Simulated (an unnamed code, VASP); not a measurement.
**Co: VASP beside the unnamed code**

```xyz
4
Lattice="2.5019 0.0000 0.0000 -1.2509 2.1667 0.0000 0.0000 0.0000 8.1712" Properties=species:S:1:pos:R:3 pbc="T T T"
Co    0.0000    0.0000    0.0000
Co    0.0000    0.0000    4.0856
Co    0.0000    1.4445    2.0428
Co    1.2509    0.7222    6.1284
```

Alike in both runs: task relaxation of cell and atoms; functional PBEsol; k mesh 14 × 14 × 4; occupations fermi-dirac, width 0.1 eV; no spin polarisation.

|  | VASP | unnamed code |
| --- | --- | --- |
| version | VASP 6.6.1 | unnamed code |
| potentials or method | VASP PAW PBE potentials, release 64 (Co) | plane waves (420 eV) with PAW, scalar-relativistic |
| plane-wave cutoff (eV) | 600 | 420 |
| valence electrons in the cell | 36 | 68 |

|  | VASP | unnamed code | unnamed code less VASP |
| --- | --- | --- | --- |
| relaxed volume (Å³/atom) | 9.88 | 9.92 | +0.040 |
| relaxed length of the cell vector where the two differ most in proportion (Å) | 7.848 | 7.859 | +0.0113 |

VASP's potentials were made for PBE, not for PBEsol, and the unnamed code warns of the same on its side. VASP's potentials hold 36 valence electrons a cell and the unnamed code's 68, so a difference there can come from the potentials and not from the codes.

Noted on VASP's run: too few bands were computed for a metal, which may touch its energy and stress.

How long it took:

|  | VASP | unnamed code |
| --- | --- | --- |
| wall time | not given | 34 s |
| run on | 1 core | 2 threads |
| processor | Intel Xeon Platinum 8488C (Sapphire Rapids) | Intel Xeon Platinum 8375C (Ice Lake) |
| launch command | `mpirun -np 1 vasp_std > vasp.out` | `dft run input.yaml --threads 2 --pin off --max-ram 5120MiB --backend cpu --events-out ev --progress --plain --runs-dir out` |

Each time is that of a single run on a shared host, so it is rough. The unnamed code's time covers its whole relaxation, of 8 steps. The unnamed code was a development build. These times show the scale of the cost.

Refining the calculation:

There is a warning in the output of the VASP run above:

```
Your highest band is occupied at some k-points! Unless you are
performing a calculation for an insulator or semiconductor, without
unoccupied bands, you have included TOO FEW BANDS!! Please increase
the parameter NBANDS in file INCAR to ensure that the highest band
is unoccupied at all k-points. It is always recommended to include
a few unoccupied bands to accelerate the convergence of
molecular-dynamics runs (even for insulators or semiconductors),
since the presence of unoccupied bands improves wavefunction
prediction and helps to suppress 'band-crossings'.
```

With 22 bands the highest one wasn't always empty. A run without an empty band can't tell whether further states should be occupied, and if they should, its results are off.

The run was repeated with this line in the INCAR, and nothing else changed:

```
NBANDS = 31
```

The warning no longer appears.

|  | first run | second run |
| --- | --- | --- |
| relaxed volume per atom (Å³) | 9.88 | 9.88 |
| relaxed length of the third cell vector (Å) | 7.848 | 7.849 |

Here the values hardly move, which could only be known by checking.

Both runs used VASP 6.6.1, the later one in a build with local bug fixes.
